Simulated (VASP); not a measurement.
Wanted: the native input for a VASP 6.6.1 run.

| Property | Result |
| --- | --- |
| Task | single point |
| Functional | PBEsol |
| Potentials or basis | VASP PAW PBE potentials, release 64 (Mn_pv, Si) |
| Cutoff | 520 eV |
| k mesh | 3 × 3 × 3 |
| Occupations | fermi-dirac, width 0.24 eV |
| Spin | no spin polarisation |
| Dipole correction | no |
| Further INCAR settings | LREAL = Auto; ALGO = Normal; EDIFF = 1e-06; NBANDS = 100 |

The structure of Mn3Si lies in POSCAR:

```
Mn3Si
1.0
    5.9875460000      0.0000000000      0.0000000000
    0.0000000000      5.9875460000      0.0000000000
    0.0000000000      0.0000000000      5.9875460000
Mn Si
12 4
Direct
    0.4631112646      0.5600458017      0.3895752951
    0.1834975464      0.3436299279      0.2177352792
    0.7312845697      0.7868165021      0.7048129568
   -0.0929763212      0.0221793703      0.3068034884
    0.6808298425      0.7743907103      0.0799993854
    0.2029044954      0.3128159683      0.6375566885
   -0.0156658504      0.5743922468     -0.0551812045
    0.7850628621      0.1811927624      0.6436526751
    0.2372090336      0.8071420245      0.1532013282
    0.4927227281      0.1336273659     -0.0367763354
    0.1431304244      0.9413873397      0.5666094256
    0.7360611509      0.3264442561      0.0886673773
    0.0413357993      0.0746549588     -0.0616446204
    0.4314121345      0.6008638598     -0.1896269356
    0.4947268881      0.0574692871      0.3779010633
   -0.1016443130      0.5889558093      0.4099843241
```

These files were run (other wordings do the same):

INCAR

```
SYSTEM = Mn3Si
PREC = Accurate ; ENCUT = 520
EDIFF = 1E-6 ; ISMEAR = -1
SIGMA = 0.24 ; LREAL = Auto
LASPH = .True. ; NELM = 100
ALGO = Normal ; ISIF = 2
LWAVE = .False. ; LCHARG = .True.
GGA = PS ; LELF = .True.
LVHAR = .True. ; NBANDS = 100
```

KPOINTS

```
Automatic mesh
0
Gamma
  3 3 3
  0 0 0
```

Potentials or basis: VASP PAW PBE potentials, release 64 (Mn_pv, Si).

Launch:

```bash
$ cat potpaw_PBE.64/Mn_pv/POTCAR potpaw_PBE.64/Si/POTCAR > POTCAR
$ mpirun -np 1 vasp_std > vasp.out
```

Results of the run:

| Property | Result |
| --- | --- |
| Pressure | -22.6 GPa |
| Largest force | 2.331 eV/Å |
| Band gap on the k mesh | zero (band 86 reaches 8.49 eV, above the bottom of band 87 at 8.46 eV) |

Caveat: the PAW data sets were made with another functional, which shifts forces and pressure a little.

It took 16 min on 1 thread of Intel(R) Xeon(R) Platinum 8259CL CPU @ 2.50GHz (Skylake/Cascade Lake), with other jobs on the host, peak memory 0.42 GiB.

A second look at the settings:

The output of the VASP run above holds a warning:

```
Your highest band is occupied at some k-points! Unless you are
performing a calculation for an insulator or semiconductor, without
unoccupied bands, you have included TOO FEW BANDS!! Please increase
the parameter NBANDS in file INCAR to ensure that the highest band
is unoccupied at all k-points. It is always recommended to include
a few unoccupied bands to accelerate the convergence of
molecular-dynamics runs (even for insulators or semiconductors),
since the presence of unoccupied bands improves wavefunction
prediction and helps to suppress 'band-crossings'.
```

With 100 bands the highest one wasn't always empty. A run without an empty band can't tell whether further states should be occupied, and if they should, its results are off.

The run was repeated with this line in the INCAR, and nothing else changed:

```
NBANDS = 140
```

The warning no longer appears.

|  | first run | second run |
| --- | --- | --- |
| pressure (GPa) | -22.65 | -22.62 |
| largest force on an atom (eV/Å) | 2.331 | 2.333 |

Here the values hardly move, which could only be known by checking.

Both runs used VASP 6.6.1, the later one in a build with local bug fixes. The second took 20 min on one core of an Intel Xeon Platinum 8375C, on a shared host.
